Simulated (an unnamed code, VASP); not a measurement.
**Cross-check of WSe2 between VASP and the unnamed code**

One calculation is typed for both programs; each brings its own data sets. How far apart do they land? The cell is taken from a series of runs on this material, whose earlier steps may have relaxed, scaled, displaced or heated it; both programs get it as it stands. Other levels of theory on this material are compared in a session of their own.

Method: plane waves, with VASP 6.6.1 beside it; PBEsol with D3(BJ), in the unnamed code.

### 1. The structure

The cell holds 3 atoms: 1 W and 2 Se. Cell: a = 3.240 Å, b = 3.240 Å, c = 30.480 Å, α = 90.0°, β = 90.0°, γ = 120.0°. Vacuum lies along c.

### 2. VASP: zone-centre phonons, PBEsol with D3(BJ)

Second derivatives magnify differences that forces hide, and they need a tight electronic threshold.

Lines of VASP's logs that name or quote its potential files are left out.

INCAR

```
SYSTEM = WSe2
PREC = Accurate
ENCUT = 600
EDIFF = 1E-08
NELM = 120
ISMEAR = 0
SIGMA = 0.01
LREAL = .FALSE.
ALGO = Normal
GGA = PS
IVDW = 12
NBANDS = 15
LASPH = .TRUE.
LORBIT = 11
LWAVE = .FALSE.
LCHARG = .FALSE.
ISIF = 2
LDIPOL = .TRUE.
IDIPOL = 3
DIPOL = 0.5 0.5 0.317
LVHAR = .TRUE.
IBRION = 6
NFREE = 2
POTIM = 0.015
NSW = 1
GGA_COMPAT = .FALSE.
EFERMI = MIDGAP
NELMDL = -8
KPAR = 2
```

POSCAR

```
WSe2
1.0
    3.2403372902      0.0000000000      0.0000000000
   -1.6201686451      2.8062144101      0.0000000000
    0.0000000000      0.0000000000     30.4800360000
W Se
1 2
Direct
    0.3333333333      0.6666666667      0.3172568431
    0.6666666666      0.3333333334      0.2621153819
    0.6666666666      0.3333333334      0.3723983042
```

KPOINTS

```
Automatic mesh
0
Gamma
9 9 1
0 0 0
```

PAW data sets: W and Se (PBE family, release 64).

The run is started by

```bash
$ mpirun -np 2 vasp_std
```

Numbers of over 12 decimals in the logs are rounded to 6 here.

The program printed:

```text
[banner, memory and clock lines left out]
running    2 mpi-ranks, on    1 nodes
 distrk:  each k-point on    1 cores,    2 groups
 distr:  one band on    1 cores,    1 groups

 POSCAR found type information on POSCAR W Se
 POSCAR found :  2 types and       3 ions
|                                                                             |
|               ----> ADVICE to this user running VASP <----                  |
|                                                                             |
|     You enforced a specific xc type in the INCAR file but a different       |
|     [... a line on the potential file left out ...]
|     I HOPE YOU KNOW WHAT YOU ARE DOING!                                     |
|                                                                             |

 LDA part: xc-table for (Slater+PW92), standard interpolation
 POSCAR, INCAR and KPOINTS ok, starting setup
 FFT: planning ... GRIDC
 FFT: planning ... GRID_SOFT
 FFT: planning ... GRID
 WAVECAR not read
 entering main loop
       N       E                     dE             d eps       ncg     rms          rms(c)
DAV:   1     0.139616314087E+03    0.13962E+03   -0.60750E+03   360   0.946E+02
DAV:   2    -0.691130891722E+01   -0.14653E+03   -0.13664E+03   621   0.158E+02
DAV:   3    -0.239537483570E+02   -0.17042E+02   -0.16913E+02   486   0.689E+01
DAV:   4    -0.243012839195E+02   -0.34754E+00   -0.34561E+00   502   0.122E+01
DAV:   5    -0.243074873000E+02   -0.62034E-02   -0.62009E-02   458   0.147E+00
DAV:   6    -0.243076589784E+02   -0.17168E-03   -0.17167E-03   480   0.251E-01
DAV:   7    -0.243076653964E+02   -0.64179E-05   -0.64179E-05   508   0.426E-02
DAV:   8    -0.243076656887E+02   -0.29232E-06   -0.29221E-06   495   0.844E-03    0.236E+01
DAV:   9    -0.235371032851E+02    0.77056E+00   -0.19768E+00   540   0.993E+00    0.961E+00
DAV:  10    -0.233935495208E+02    0.14355E+00   -0.11602E+00   437   0.785E+00    0.514E+00
DAV:  11    -0.232956048225E+02    0.97945E-01   -0.19146E-01   430   0.370E+00    0.401E-01
DAV:  12    -0.232956421018E+02   -0.37279E-04   -0.29573E-02   500   0.111E+00    0.231E-01
DAV:  13    -0.232943516533E+02    0.12904E-02   -0.26180E-03   486   0.364E-01    0.127E-01
DAV:  14    -0.232943281106E+02    0.23543E-04   -0.26299E-04   479   0.112E-01    0.772E-02
[...]
DAV:  22    -0.232949832367E+02   -0.90414E-05   -0.26834E-07   458   0.176E-03    0.649E-04
DAV:  23    -0.232949901966E+02   -0.69599E-05   -0.29470E-07   423   0.164E-03    0.688E-04
DAV:  24    -0.232949921925E+02   -0.19959E-05   -0.38441E-08   454   0.905E-04    0.413E-04
DAV:  25    -0.232949933498E+02   -0.11574E-05   -0.15466E-08   374   0.403E-04    0.212E-04
DAV:  26    -0.232949938564E+02   -0.50651E-06   -0.43302E-09   386   0.207E-04    0.224E-04
DAV:  27    -0.232949939627E+02   -0.10633E-06    0.19963E-10   383   0.132E-04    0.105E-04
DAV:  28    -0.232949940214E+02   -0.58692E-07    0.68721E-11   299   0.108E-04    0.201E-05
DAV:  29    -0.232949940265E+02   -0.50952E-08    0.59509E-10   369   0.614E-05
   1 F= -.24170776E+02 E0= -.24170776E+02  d E =0.000000E+00
[... from here on, the cycles between the ionic steps are left out ...]
   2 F= -.24168576E+02 E0= -.24168576E+02  d E =0.000000E+00
   4 F= -.24167330E+02 E0= -.24167330E+02  d E =0.000000E+00
   5 F= -.24167330E+02 E0= -.24167330E+02  d E =0.000000E+00
   6 F= -.24169723E+02 E0= -.24169723E+02  d E =0.000000E+00
   7 F= -.24169723E+02 E0= -.24169723E+02  d E =0.000000E+00
   8 F= -.24169035E+02 E0= -.24169035E+02  d E =0.000000E+00
 Finite differences progress:
  Degree of freedom:   4/  4
  Displacement:        1/  2
  Total:               7/  8
 bond charge predicted
       N       E                     dE             d eps       ncg     rms          rms(c)
DAV:   1    -0.232916510197E+02    0.65500E-03   -0.73760E-01   367   0.481E+00    0.440E-01
DAV:   2    -0.232939865993E+02   -0.23356E-02   -0.31345E-02   479   0.120E+00    0.394E-01
DAV:   3    -0.232939405665E+02    0.46033E-04   -0.39449E-04   479   0.146E-01    0.276E-01
DAV:   4    -0.232938854848E+02    0.55082E-04   -0.14582E-04   479   0.788E-02    0.728E-02
DAV:   5    -0.232938763100E+02    0.91748E-05   -0.32274E-05   479   0.409E-02    0.106E-02
DAV:   6    -0.232938744888E+02    0.18212E-05   -0.45651E-06   507   0.179E-02    0.824E-03
DAV:   7    -0.232938734538E+02    0.10350E-05   -0.31019E-06   472   0.911E-03    0.400E-03
DAV:   8    -0.232938740092E+02   -0.55548E-06   -0.31059E-07   465   0.398E-03    0.148E-03
DAV:   9    -0.232938743540E+02   -0.34478E-06   -0.12170E-07   451   0.192E-03    0.507E-04
DAV:  10    -0.232938749566E+02   -0.60258E-06   -0.39242E-08   437   0.938E-04    0.443E-04
DAV:  11    -0.232938757926E+02   -0.83604E-06   -0.64145E-08   437   0.935E-04    0.214E-04
DAV:  12    -0.232938762562E+02   -0.46359E-06   -0.17073E-08   410   0.473E-04    0.209E-04
DAV:  13    -0.232938767888E+02   -0.53257E-06   -0.15835E-08   375   0.326E-04    0.817E-05
DAV:  14    -0.232938771031E+02   -0.31429E-06   -0.77903E-09   387   0.225E-04    0.987E-05
DAV:  15    -0.232938773222E+02   -0.21914E-06   -0.43656E-09   393   0.156E-04    0.295E-05
DAV:  16    -0.232938773725E+02   -0.50208E-07    0.15067E-10   390   0.661E-05    0.398E-05
DAV:  17    -0.232938774150E+02   -0.42553E-07    0.27672E-10   369   0.479E-05    0.119E-05
DAV:  18    -0.232938774285E+02   -0.13462E-07    0.58775E-10   369   0.244E-05    0.571E-06
DAV:  19    -0.232938774440E+02   -0.15497E-07    0.57698E-10   355   0.241E-05    0.409E-06
DAV:  20    -0.232938774472E+02   -0.32408E-08    0.67920E-10   369   0.101E-05
   9 F= -.24168706E+02 E0= -.24168706E+02  d E =0.000000E+00
 Finite differences progress:
  Degree of freedom:   4/  4
  Displacement:        2/  2
  Total:               8/  8
```

OUTCAR, selected parts (step 2):

```text
ion  position               nearest neighbor table
   1  0.333  0.667  0.317-   3 2.51   3 2.51   3 2.51   2 2.51   2 2.51   2 2.51
   2  0.667  0.333  0.262-   1 2.51   1 2.51   1 2.51
   3  0.667  0.333  0.372-   1 2.51   1 2.51   1 2.51

  LATTYP: Found a hexagonal cell.
 ALAT       =     3.2403372902
 C/A-ratio  =     9.4064392902

 Subroutine GETGRP returns: Found 12 space group operations
 (whereof  6 operations were pure point group operations)

The static configuration has the point symmetry C_3v.
 The point group associated with its full space group is D_3h.

 Found     12 irreducible k-points:

   k-points           NKPTS =     12   k-points in BZ     NKDIM =     12   number of bands    NBANDS=     15

   dimension x,y,z NGX =    28 NGY =   28 NGZ =  250
   dimension x,y,z NGXF=    56 NGYF=   56 NGZF=  500

   ENCUT  =  600.0 eV  44.10 Ry    6.64 a.u.   6.47  6.47 60.88*2*pi/ulx,y,z

   NELECT =      18.0000    total number of electrons

 k-points in reciprocal lattice and weights: Automatic mesh
   0.00000000  0.00000000  0.00000000       0.012
   0.11111111 -0.00000000  0.00000000       0.074
   0.22222222 -0.00000000  0.00000000       0.074
   0.33333333 -0.00000000  0.00000000       0.074
   0.44444444 -0.00000000  0.00000000       0.074
   0.11111111  0.11111111  0.00000000       0.074
   0.22222222  0.11111111  0.00000000       0.148
   0.33333333  0.11111111  0.00000000       0.148
   0.44444444  0.11111111  0.00000000       0.074
   0.22222222  0.22222222  0.00000000       0.074
   0.33333333  0.22222222  0.00000000       0.148
   0.33333333  0.33333333  0.00000000       0.025

 Edisp (eV)   -0.87673

 dipolmoment           0.000000      0.000000      0.000670 electrons x Angstroem

 average (electrostatic) potential at core
       1 -48.2038       2 -60.9554       3 -60.9575

 E-fermi :  -2.0635

 k-point     1 :       0.0000    0.0000    0.0000
  band No.  band energies     occupation
    ...
      5      -5.1714      2.00000
      6      -5.1714      2.00000
      7      -3.9877      2.00000
      8      -3.9877      2.00000
      9      -3.4661      2.00000
     10       0.2356      0.00000
     11       0.2356      0.00000
     12       0.3987      0.00000
     13       0.3987      0.00000
     14       1.5128      0.00000
    ...

 k-point     2 :       0.1111   -0.0000    0.0000
  band No.  band energies     occupation
    ...
      5      -5.6262      2.00000
      6      -4.9786      2.00000
      7      -4.3061      2.00000
      8      -4.0396      2.00000
      9      -3.4994      2.00000
     10      -0.3782      0.00000
     11      -0.1529      0.00000
     12       0.1452      0.00000
     13       0.5473      0.00000
     14       1.9564      0.00000
    ...

 k-point     3 :       0.2222   -0.0000    0.0000
  band No.  band energies     occupation
    ...
      5      -6.4211      2.00000
      6      -4.9484      2.00000
      7      -4.5092      2.00000
      8      -4.4813      2.00000
      9      -3.8307      2.00000
     10      -1.0218      0.00000
     11      -0.2973      0.00000
     12      -0.1574      0.00000
     13       1.0947      0.00000
     14       2.6064      0.00000
    ...

 Edisp (eV)   -0.87483

  Total      -0.25767    -0.25767    -0.50881    -0.00000     0.00000     0.00000
  in kB      -1.48954    -1.48954    -2.94133    -0.00000     0.00000     0.00000
  external pressure =       -1.97 kB  Pullay stress =        0.00 kB

  energy-cutoff  :      600.00
  volume of cell :      277.16
      direct lattice vectors                 reciprocal lattice vectors
     3.240337290  0.000000000  0.000000000     0.308609848  0.178175979  0.000000000
    -1.620168645  2.806214410  0.000000000     0.000000000  0.356351958  0.000000000
     0.000000000  0.000000000 30.480036000     0.000000000  0.000000000  0.032808360

 POSITION                                       TOTAL-FORCE (eV/Angst)
 -----------------------------------------------------------------------------------
     -0.00000      1.87081      9.67000        -0.000000     -0.000000     -0.225455
      1.62017      0.93540      7.97429         0.000000      0.000000      0.261048
      1.62017      0.93540     11.35071        -0.000000      0.000000     -0.035592
 -----------------------------------------------------------------------------------
    total drift:                                0.000000     -0.000000      0.000029

  FREE ENERGIE OF THE ION-ELECTRON SYSTEM (eV)
  ---------------------------------------------------
  free  energy   TOTEN  =       -24.1687062988 eV

  energy  without entropy=      -24.1687062988  energy(sigma->0) =      -24.16870630

 Eigenvectors and eigenvalues of the dynamical matrix
 ----------------------------------------------------

   1 f  =    9.387839 THz    58.985535 2PiTHz  313.144616 cm-1    38.824967 meV
             X         Y         Z           dx          dy          dz
     -0.000000  1.870810  9.670000    -0.000000   -0.000000   -0.679718
      1.620169  0.935405  7.989286    -0.000000    0.000000    0.518644
      1.620169  0.935405 11.350714     0.000000    0.000000    0.518644

   2 f  =    7.576869 THz    47.606872 2PiTHz  252.737147 cm-1    31.335398 meV
             X         Y         Z           dx          dy          dz
     -0.000000  1.870810  9.670000     0.000000   -0.000000    0.000000
      1.620169  0.935405  7.989286     0.000000    0.000000   -0.707107
      1.620169  0.935405 11.350714     0.000000   -0.000000    0.707107

   3 f  =    7.504730 THz    47.153611 2PiTHz  250.330856 cm-1    31.037057 meV
             X         Y         Z           dx          dy          dz
     -0.000000  1.870810  9.670000     0.679771    0.000002    0.000000
      1.620169  0.935405  7.989286    -0.518610   -0.000001   -0.000000
      1.620169  0.935405 11.350714    -0.518610   -0.000001    0.000000

   4 f  =    7.504730 THz    47.153611 2PiTHz  250.330856 cm-1    31.037057 meV
             X         Y         Z           dx          dy          dz
     -0.000000  1.870810  9.670000    -0.000002    0.679771    0.000000
      1.620169  0.935405  7.989286     0.000001   -0.518610    0.000000
      1.620169  0.935405 11.350714     0.000001   -0.518610    0.000000

   5 f  =    5.267382 THz    33.095937 2PiTHz  175.700949 cm-1    21.784131 meV
             X         Y         Z           dx          dy          dz
     -0.000000  1.870810  9.670000    -0.000000    0.000000    0.000000
      1.620169  0.935405  7.989286    -0.707107   -0.000003    0.000000
      1.620169  0.935405 11.350714     0.707107    0.000003    0.000000

   6 f  =    5.267382 THz    33.095937 2PiTHz  175.700949 cm-1    21.784131 meV
             X         Y         Z           dx          dy          dz
     -0.000000  1.870810  9.670000     0.000000   -0.000000    0.000000
      1.620169  0.935405  7.989286     0.000003   -0.707107   -0.000000
      1.620169  0.935405 11.350714    -0.000003    0.707107    0.000000

   7 f/i=    0.000174 THz     0.001095 2PiTHz    0.005814 cm-1     0.000721 meV
             X         Y         Z           dx          dy          dz
     -0.000000  1.870810  9.670000    -0.622261   -0.388205   -0.000000
      1.620169  0.935405  7.989286    -0.407816   -0.254421   -0.000000
      1.620169  0.935405 11.350714    -0.407816   -0.254421    0.000000

   8 f/i=    0.000174 THz     0.001095 2PiTHz    0.005814 cm-1     0.000721 meV
             X         Y         Z           dx          dy          dz
     -0.000000  1.870810  9.670000    -0.388205    0.622261   -0.000000
      1.620169  0.935405  7.989286    -0.254421    0.407816   -0.000000
      1.620169  0.935405 11.350714    -0.254421    0.407816    0.000000

   9 f/i=    0.000463 THz     0.002912 2PiTHz    0.015459 cm-1     0.001917 meV
             X         Y         Z           dx          dy          dz
     -0.000000  1.870810  9.670000     0.000000   -0.000000   -0.733474
      1.620169  0.935405  7.989286     0.000000    0.000000   -0.480633
      1.620169  0.935405 11.350714     0.000000   -0.000000   -0.480633

 ELASTIC MODULI CONTR FROM IONIC RELAXATION (kBar)
 Direction    XX          YY          ZZ          XY          YZ          ZX
 --------------------------------------------------------------------------------
 XX        -106.1337    -69.5135   -230.6379     -0.0000     -0.0000     -0.0000
 YY         -69.5135   -106.1337   -230.6379      0.0000     -0.0000     -0.0000
 ZZ        -230.6379   -230.6379   -605.6900      0.0000      0.0000     -0.0000
 XY          -0.0000      0.0000      0.0000    -18.3101     -0.0000      0.0000
 YZ           0.0000     -0.0000      0.0000     -0.0000   -292.9903      0.0000
 ZX          -0.0000     -0.0000     -0.0000      0.0000      0.0000   -292.9899
 --------------------------------------------------------------------------------

 vacuum level on the upper side and lower side of the slab         2.196         2.183

 total charge
# of ion       s       p       d       tot
------------------------------------------
    1        0.541   0.643   4.246   5.430
    2        1.476   2.353   0.072   3.901
    3        1.476   2.353   0.072   3.901
--------------------------------------------------
tot          3.492   5.349   4.390  13.232

[... 3 further parts left out ...]
```

The last energy, forces, stress and levels in OUTCAR belong to the last displaced cell, not to the cell of POSCAR.

Levels, forces or a CONTCAR printed for this step are those of its last displaced cell, not of the structure at rest.

[end of part 1 of 2]

[Lines on the potential files, build, host, timing and source positions are cut from VASP's logs without a mark.]

[Logs are printed without paths, hosts, clocks, repeated set-up lines and the standing remarks that a program may print on its own settings, such as how far it seeks lower states.]

[Hosts, paths, dates, database ids (printed as entryN), source tags and the programs' standing remarks are cut or masked in the printed files.]

[VASP runs that did not converge can be left out without a line of their own.]
